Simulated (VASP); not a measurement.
## GaAs: dielectric tensor with r2SCAN

The system is GaAs.

```xyz
2
Lattice="0.0000 2.7198 2.9279 2.7198 0.0000 2.9279 2.7198 2.7198 0.0000" Properties=species:S:1:pos:R:3 pbc="T T T"
Ga    0.0000    0.0000    0.0000
As    1.3599    1.3599    1.4639
```

This cell differs from its parent crystal: epitaxial xy strain -4.0%.

* Program: VASP 6.6.1
* Task: dielectric tensor
* Functional: r2SCAN
* Potentials or basis: VASP PAW PBE potentials, release 64 (Ga_d, As)
* Cutoff: 520 eV
* k mesh: 6 × 6 × 6
* Occupations: gaussian, width 0.01 eV
* Spin: no spin polarisation
* Dipole correction: no
* Further INCAR settings: ALGO = Normal; EDIFF = 1e-08

* Band gap on the k mesh: 1.12 eV
* Electronic dielectric tensor (diagonal): 10.39, 10.39, 11.04
* Born charges (mean of the diagonal): Ga +2.08; As -2.08 e

Levels at points of the mesh, in eV from the valence-band top:
```tsv
k point	band 6	band 7	band 8	band 9	band 10	band 11	band 12	band 13
(0.00, 0.00, 0.00)	-13.69	-0.51	0.00	0.00	1.12	3.84	3.84	4.06
(0.50, 0.00, 0.00)	-11.70	-7.22	-1.76	-1.07	1.20	4.70	5.11	8.24
(0.50, 0.50, 0.00)	-11.08	-7.69	-2.73	-2.73	1.88	2.27	11.01	11.01
(0.50, 0.00, 0.50)	-10.76	-7.20	-3.28	-3.23	1.34	1.52	10.51	10.87
```

Electronic dielectric tensor:
```
10.39  0.00  0.00
 0.00 10.39  0.00
 0.00  0.00 11.04
```

Born effective charge tensors (e):
atom 1, Ga
```
1.96 0.00 0.00
0.00 1.96 0.00
0.00 0.00 2.32
```
atom 2, As
```
-1.96  0.00  0.00
 0.00 -1.96  0.00
 0.00  0.00 -2.32
```

Dipole moments of the cell (e·Å, modulo the quantum; the electronic one includes what the last applied field induces): ionic 6.799, 6.799, 7.320; electronic 0.017, 0.017, 0.042

Run time: 42 min on 1 thread of Intel(R) Xeon(R) 6975P-C (Granite Rapids) (shared host), peak memory 0.39 GiB.

Caveat: the cell differs from its parent crystal (epitaxial xy strain -4.0%). A k mesh can miss the band edges.

Refining the calculation:

There is a warning in the output of the VASP run above:

```
One or more components of EFIELD_PEAD are too large for comfort. In
all probability, you are too near to the onset of Zener tunneling.
Possible SOLUTIONS:
) Choose a smaller electric field.
) Use a less dense grid of k-points.
```

The finite field is too strong for this gap and k mesh. Near the onset of Zener tunnelling the polarised state is no longer stable, and the response needn't be linear. A weaker field also needs a tight EDIFF, as the signal shrinks with it.

So the calculation was run again with this line in the INCAR, and nothing else changed:

```
EFIELD_PEAD = 0.002 0.002 0.002
```

The warning no longer appears.

|  | first run | second run |
| --- | --- | --- |
| electronic dielectric constant, mean of the diagonal | 10.61 | 10.49 |
| largest Born charge in size, mean of the diagonal (e) | 2.08 | 2.07 |

With the change the dielectric constant falls by 0.12 (1.1 %). The weaker field's signal is nearer the noise of the electronic convergence, so the difference is a guide to the uncertainty rather than a correction.

Both runs used VASP 6.6.1, the later one in a build with local bug fixes that don't change this comparison. The second took 13 min on one core of an Intel Xeon 6975P-C, on a shared host.

The run was started with:

```sh
cat potpaw_PBE.64/Ga_d/POTCAR potpaw_PBE.64/As/POTCAR > POTCAR
mpirun -np 1 vasp_std > vasp.out
```
